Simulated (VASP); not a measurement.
# GaAs (F-43m) in VASP: G0W0 quasiparticle levels with PBEsol

Aim: the G0W0 quasiparticle levels of GaAs with PBEsol.

Program: VASP 6.6.1. These are calculated values, not measurements. Logs are shortened: lines on timing, memory, paths and dates and some standing lists are left out, and cuts for length are marked.

### Step 1. Starting point

The structure is cubic, space group F-43m (No. 216). The conventional cell has a = 5.654 Å, b = 5.654 Å, c = 5.654 Å, α = 90.00°, β = 90.00°, γ = 90.00°. Ga (site symmetry -43m) is surrounded by 4 As at 2.45 Å. As (site symmetry -43m) is surrounded by 4 Ga at 2.45 Å.

### Step 2. G0W0 quasiparticle levels, PBEsol

Input file POSCAR:

```
GaAs
1.0
    0.0000000000      2.8268500000      2.8268500000
    2.8268500000      0.0000000000      2.8268500000
    2.8268500000      2.8268500000      0.0000000000
Ga As
1 1
Direct
    0.0000000000      0.0000000000      0.0000000000
    0.2500000000      0.2500000000      0.2500000000
```

Input file INCAR.step1:

```
SYSTEM = GaAs
PREC = Accurate
ENCUT = 450
EDIFF = 1E-8
ISMEAR = 0
SIGMA = 0.01
LREAL = .False.
LASPH = .True.
NELM = 100
ALGO = Normal
LWAVE = .True.
LCHARG = .False.
GGA = PS
KPAR = 8
```

Input file INCAR.step2:

```
SYSTEM = GaAs
PREC = Accurate
ENCUT = 450
EDIFF = 1E-8
ISMEAR = 0
SIGMA = 0.01
LREAL = .False.
LASPH = .True.
NELM = 1
ALGO = Exact
LWAVE = .True.
LCHARG = .False.
GGA = PS
NBANDS = 53
LOPTICS = .True.
ISTART = 1
KPAR = 8
```

Input file INCAR.step3:

```
SYSTEM = GaAs
PREC = Accurate
ENCUT = 450
EDIFF = 1E-8
ISMEAR = 0
SIGMA = 0.01
LREAL = .False.
LASPH = .True.
ALGO = EVGW0
LWAVE = .False.
LCHARG = .False.
GGA = PS
NELMGW = 1
NBANDS = 53
ENCUTGW = 80
NOMEGA = 50
PRECFOCK = Fast
ISTART = 1
NBANDSGW = 17
KPAR = 8
```

Input file KPOINTS:

```
Automatic mesh
0
Gamma
  4 4 4
  0 0 0
```

Potentials or basis: VASP PAW PBE potentials, release 64 (Ga_d_GW, As_GW).

Run with:

```sh
> cat potpaw_PBE.64/Ga_d_GW/POTCAR potpaw_PBE.64/As_GW/POTCAR > POTCAR
> cp INCAR.step1 INCAR
> mpirun -np 8 vasp_std > vasp.out
> cp INCAR.step2 INCAR
> mpirun -np 8 vasp_std > vasp.out
> cp INCAR.step3 INCAR
> mpirun -np 8 vasp_std > vasp.out
```

OUTCAR:

```text
SYSTEM = GaAs
   PREC = Accurate
   ENCUT = 450
   EDIFF = 1E-8
   ISMEAR = 0
   LREAL = .False.
   LASPH = .True.
   GGA = PS
   NELMGW = 1
   ENCUTGW = 80
   PRECFOCK = Fast
   ISTART = 1

 ion  position               nearest neighbor table
   1  0.000  0.000  0.000-   2 2.45   2 2.45   2 2.45   2 2.45
   2  0.250  0.250  0.250-   1 2.45   1 2.45   1 2.45   1 2.45

  LATTYP: Found a face centered cubic cell.
 ALAT       =     5.6537000000

  Lattice vectors:

 A1 = (   0.0000000000,   2.8268500000,   2.8268500000)
 A2 = (   2.8268500000,   0.0000000000,   2.8268500000)
 A3 = (   2.8268500000,   2.8268500000,   0.0000000000)

Analysis of symmetry for initial positions (statically):
=====================================================================
 Subroutine PRICEL returns:
 Original cell was already a primitive cell.

 Routine SETGRP: Setting up the symmetry group for a
 face centered cubic supercell.

 Subroutine GETGRP returns: Found 24 space group operations
 (whereof 24 operations were pure point group operations)
 out of a pool of 48 trial point group operations.

The static configuration has the point symmetry T_d .

Analysis of symmetry for dynamics (positions and initial velocities):
=====================================================================
 Subroutine PRICEL returns:
 Original cell was already a primitive cell.

 Routine SETGRP: Setting up the symmetry group for a
 face centered cubic supercell.

 Subroutine GETGRP returns: Found 24 space group operations
 (whereof 24 operations were pure point group operations)
 out of a pool of 48 trial point group operations.

The dynamic configuration has the point symmetry T_d .

 Subroutine INISYM returns: Found 24 space group operations
 (whereof 24 operations are pure point group operations),
 and found     1 'primitive' translations

----------------------------------------------------------------------------------------

                                     Primitive cell

  volume of cell :      45.1792

  direct lattice vectors                    reciprocal lattice vectors
     0.000000000  2.826850000  2.826850000    -0.176875321  0.176875321  0.176875321
     2.826850000  0.000000000  2.826850000     0.176875321 -0.176875321  0.176875321
     2.826850000  2.826850000  0.000000000     0.176875321  0.176875321 -0.176875321

  length of vectors
     3.997769609  3.997769609  3.997769609     0.306357042  0.306357042  0.306357042

  position of ions in fractional coordinates (direct lattice)
     0.000000000  0.000000000  0.000000000
     0.250000000  0.250000000  0.250000000

  ion indices of the primitive-cell ions
   primitive index   ion index
                 1           1
                 2           2

----------------------------------------------------------------------------------------

 KPOINTS: Automatic mesh

Automatic generation of k-mesh.
 Grid dimensions read from file:
 generate k-points for:    4    4    4

 Generating k-lattice:

  Cartesian coordinates                     Fractional coordinates (reciprocal lattice)
    -0.044218830  0.044218830  0.044218830     0.250000000  0.000000000  0.000000000
     0.044218830 -0.044218830  0.044218830     0.000000000  0.250000000  0.000000000
     0.044218830  0.044218830 -0.044218830     0.000000000  0.000000000  0.250000000

  Length of vectors
     0.076589260  0.076589260  0.076589260

  Shift w.r.t. Gamma in fractional coordinates (k-lattice)
     0.000000000  0.000000000  0.000000000

 Subroutine IBZKPT returns following result:
 ===========================================

 Found      8 irreducible k-points:

 Following reciprocal coordinates:
            Coordinates               Weight
  0.000000  0.000000  0.000000      1.000000
  0.250000  0.000000  0.000000      8.000000
  0.500000  0.000000  0.000000      4.000000
  0.250000  0.250000  0.000000      6.000000
  0.500000  0.250000  0.000000     24.000000
 -0.250000  0.250000  0.000000     12.000000
  0.500000  0.500000  0.000000      3.000000
 -0.250000  0.500000  0.250000      6.000000
   k-points           NKPTS =      8   k-points in BZ     NKDIM =     64   number of bands    NBANDS=     53
   number of dos      NEDOS =    301   number of ions     NIONS =      2
   total plane-waves  NPLWV =  21952
   dimension x,y,z NGX =    28 NGY =   28 NGZ =   28
   dimension x,y,z NGXF=    56 NGYF=   56 NGZF=   56
   ions per type =               1   1
   NGX,Y,Z   is equivalent  to a cutoff of  11.64, 11.64, 11.64 a.u.
   NGXF,Y,Z  is equivalent  to a cutoff of  23.29, 23.29, 23.29 a.u.
 SYSTEM =  GaAs
   PREC   = accura    normal or accurate (medium, high low for compatibility)
   ISTART =      1    job   : 0-new  1-cont  2-samecut
   ICHARG =      0    charge: 1-file 2-atom 10-const
   ISPIN  =      1    spin polarized calculation?
   LNONCOLLINEAR =      F non collinear calculations
   LSORBIT =      F    spin-orbit coupling
   LASPH  =      T    aspherical Exc in radial PAW
   ENCUT  =  450.0 eV  33.07 Ry    5.75 a.u.   6.91  6.91  6.91*2*pi/ulx,y,z
   NELM   =     60;   NELMIN=  2; NELMDL=  0     # of ELM steps
   EDIFF  = 0.1E-07   stopping-criterion for ELM
   LREAL  =      F    real-space projection
   EDIFFG = 0.1E-06   stopping-criterion for IOM
   NSW    =      0    number of steps for IOM
   IBRION =     -1    ionic relax: 0-MD 1-quasi-New 2-CG
   NFREE  =      0    steps in history (QN), initial steepest desc. (CG)
   ISIF   =      0    stress and relaxation
   ISYM   =      3    0-nonsym 1-usesym 2-fastsym
   POTIM  = 0.5000    time-step for ionic-motion
   TEBEG  =    0.0;   TEEND  =   0.0 temperature during run
   PSTRESS=    0.0 pullay stress
   NELECT =      18.0000    total number of electrons
   NUPDOWN=      -1.0000    fix difference up-down
   EMIN   =  10.00;   EMAX   =-10.00  energy-range for DOS
   EFERMI =   0.00;   METHOD = LEGACY
   ISMEAR =     0;   SIGMA  =   0.01  broadening in eV -4-tet -1-fermi 0-gaus
   EFERMI_NEDOS =   21; number of points for ismear=-14 and -15
   IALGO  =     38    algorithm
   IMIX   =      4    mixing-type and parameters
     AMIX     =   0.40;   BMIX     =  1.00
     AMIX_MAG =   1.60;   BMIX_MAG =  1.00
  volume/ion in A,a.u.               =      22.59       152.44
  Fermi-wavevector in a.u.,A,eV,Ry     =   1.204628  2.276417 19.743799  1.451128
  Thomas-Fermi vector in A             =   2.340347
   LORBIT       =      0    0 simple, 1 ext, 2 COOP (PROOUT), +10 PAW based schemes
   GGA     = PS    functional components
   LHFCALC =     T    Hartree Fock is set to
   PRECFOCK=fast      Normal, Fast or Accurate (Low or Medium for compatibility)
   ENCUT4O =  -1.0   cutoff for four orbital integrals eV
   NKREDX  =     1    reduce k-point grid by
   NKREDY  =     1    reduce k-point grid by
   NKREDZ  =     1    reduce k-point grid by
   AEXX    =    1.0000 exact exchange contribution
   HFSCREEN=    0.0000 screening length (either q_TF or 0.3 A-1)
   HFSCREENC=   0.0000 screening length for correlation (either q_TF or 0.3 A-1)
   ENCUTFOCK=  -1.0 apply spherical cutoff to Coloumb kernel
   IVDW    =     0    specifies the selected vdW correction
   LEPSILON=     F    determine dielectric tensor
   LRPA    =     F    only Hartree local field effects (RPA)
   LRPAFORCE           =     F    calculate RPA forces
   ENCUTGW             =  80.0    cutoff for response function in eV
   ENCUTGWSOFT         =  64.0    soft cutoff for Coulomb kernel in GW response function in eV
   ENCUTLF             =  -1.0    cutoff for local field effects
   NELMGW              =     1    number of iterations in solving QP/BSE equation
   NELMHF              =     1    number of iterations in the inner HF iteration
   NKREDLFX            =     1    NKREDLFY  =   1   NKREDLFZ  =   1
 non-spin polarized calculation
 Gauss-broadening in eV      SIGMA  =   0.01
  energy-cutoff  :      450.00
  volume of cell :       45.18
 maximum number of plane-waves:       992
  NGX = 16; NGY = 16; NGZ = 16
   NGX = 13   NGY = 13   NGZ = 13
 maximum number of plane-waves:        80
 NGX is ok and might be reduce to    14

 QP shifts <psi_nk| G(iteration)W_0 |psi_nk>: iteration 1
 for sc-GW calculations column KS-energies equals QP-energies in previous step
 and V_xc(KS)=  KS-energies - (<T + V_ion + V_H > + <T+V_H+V_ion>^1  + <V_x>^1)

 k-point   1 :       0.0000    0.0000    0.0000
  band No.  KS-energies  QP-energies   sigma(KS)   V_xc(KS)     V^pw_x(r,r')   Z            occupation Imag(sigma)

      1     -11.0683     -14.0243     -26.0425     -21.6768     -35.0124       0.6771       2.0000       0.2748
      2     -11.0683     -14.0243     -26.0425     -21.6768     -35.0124       0.6771       2.0000       0.2748
      3     -11.0683     -14.0243     -26.0425     -21.6768     -35.0124       0.6771       2.0000       0.2748
      4     -10.9898     -13.9734     -26.1746     -21.7772     -35.1218       0.6785       2.0000       0.2413
      5     -10.9898     -13.9734     -26.1746     -21.7772     -35.1218       0.6785       2.0000       0.2413
      6      -8.9883      -9.0971     -11.4157     -11.2436     -18.0814       0.6326       2.0000       1.0071
[... 9 lines left out ...]
     16      13.8287      14.0905      -9.5860      -9.9367      -4.5000       0.7467       0.0000      -0.3369
     17      15.1506      15.3317      -7.7144      -7.9553      -2.2225       0.7516       0.0000      -0.4427

 k-point   2 :       0.2500    0.0000    0.0000
  band No.  KS-energies  QP-energies   sigma(KS)   V_xc(KS)     V^pw_x(r,r')   Z            occupation Imag(sigma)

      1     -11.1108     -13.9956     -25.7176     -21.4501     -34.6665       0.6760       2.0000       0.2914
      2     -11.0570     -14.0187     -26.0686     -21.6987     -35.0393       0.6777       2.0000       0.2732
      3     -11.0570     -14.0187     -26.0686     -21.6987     -35.0393       0.6777       2.0000       0.2732
      4     -10.9895     -13.9785     -26.1740     -21.7779     -35.1239       0.6799       2.0000       0.2414
      5     -10.9895     -13.9785     -26.1740     -21.7779     -35.1239       0.6799       2.0000       0.2414
      6      -8.2913      -8.4520     -11.8570     -11.6136     -18.3053       0.6604       2.0000       0.9580
[... 9 lines left out ...]
     16      12.6946      12.9009      -8.9498      -9.2224      -3.9663       0.7571       0.0000      -0.3021
     17      15.5268      15.9171      -8.4902      -9.0089      -2.8768       0.7525       0.0000      -0.5340

 k-point   3 :       0.5000    0.0000    0.0000
  band No.  KS-energies  QP-energies   sigma(KS)   V_xc(KS)     V^pw_x(r,r')   Z            occupation Imag(sigma)
[... 85 lines left out ...]
      1     -11.1787     -13.9973     -25.4711     -21.2840     -34.4159       0.6732       2.0000       0.3043
      2     -11.0189     -14.0102     -26.1729     -21.7812     -35.1482       0.6811       2.0000       0.2691
      3     -11.0189     -14.0102     -26.1729     -21.7812     -35.1482       0.6811       2.0000       0.2691
      4     -11.0159     -13.9736     -26.0720     -21.7001     -35.0139       0.6765       2.0000       0.2462
      5     -10.9769     -13.9703     -26.1961     -21.8036     -35.1562       0.6815       2.0000       0.2407
      6      -6.4549      -6.5873     -12.6246     -12.4322     -18.4677       0.6880       2.0000       0.7625
[... 9 lines left out ...]
     16      17.0215      17.3250      -9.6177     -10.0223      -4.0598       0.7502       0.0000      -0.6117
     17      17.0215      17.3250      -9.6177     -10.0223      -4.0598       0.7502       0.0000      -0.6117

 k-point   8 :      -0.2500    0.5000    0.2500
  band No.  KS-energies  QP-energies   sigma(KS)   V_xc(KS)     V^pw_x(r,r')   Z            occupation Imag(sigma)

      1     -11.1656     -13.9815     -25.4786     -21.2950     -34.4271       0.6731       2.0000       0.3058
      2     -11.0374     -14.0192     -26.1261     -21.7404     -35.0949       0.6799       2.0000       0.2671
      3     -11.0238     -14.0007     -26.1334     -21.7521     -35.1054       0.6794       2.0000       0.2670
      4     -11.0008     -13.9811     -26.1479     -21.7577     -35.0973       0.6789       2.0000       0.2441
      5     -10.9858     -13.9694     -26.1712     -21.7814     -35.1262       0.6797       2.0000       0.2411
      6      -6.3949      -6.5327     -12.7510     -12.5506     -18.5984       0.6880       2.0000       0.7524
[... 9 lines left out ...]
     16      16.9469      17.3285      -9.1705      -9.6801      -3.3879       0.7486       0.0000      -0.6717
     17      17.3690      17.8519      -9.4815     -10.1300      -3.5727       0.7446       0.0000      -0.6806
```

Wall time 19 s (8 MPI ranks of Intel Xeon Platinum 8488C (Sapphire Rapids), shared host); peak memory 0.29 GiB.

Results:

| Property | Result |
| --- | --- |
| Band gap on the k mesh, mean-field level | 0.43 eV, direct |
| Quasiparticle gap | 1.39 eV |
| Least direct quasiparticle gap | 1.39 eV |

Caveat: the k mesh is coarse (spacing up to 0.48 Å⁻¹), so the values aren't converged; screening cutoff and mesh are small and nothing is extrapolated, so the quasiparticle values aren't converged.

Checking the settings:

There is a warning in the output of the VASP run above:

```
Automatic setting of frequency mesh for GW failed. Frequency mesh
properly not suitable for determining QP energies. Consider
increasing number of kpoints.
```

The frequency grid, with NOMEGA = 50 and OMEGAMAX left to VASP, is too coarse for a Kohn–Sham gap of 0.43 eV. The warning speaks of k-points, but it appears when OMEGAMAX/NOMEGA is more than about half the Kohn–Sham gap, and a denser frequency grid ends it on the same k mesh.

So the calculation was run again with these lines in the INCAR, and nothing else changed:

```
NOMEGA = 160
OMEGAMAX = 30
```

The warning no longer appears. A third run, with NOMEGA = 256, tests whether that is enough.

|  | first run | second run | third run |
| --- | --- | --- | --- |
| quasiparticle gap (eV) | 1.39 | 1.38 | 1.37 |

Here the coarse grid did little harm: the three gaps lie within 0.02 eV. That could only be known by checking. The k mesh, the bands and the response cutoff are unchanged, so this says nothing about their convergence.

All runs used VASP 6.6.1, the later ones in a build with local bug fixes that don't change this comparison. The second took 52 s on one core of an Intel Xeon 6975P-C, on a shared host.
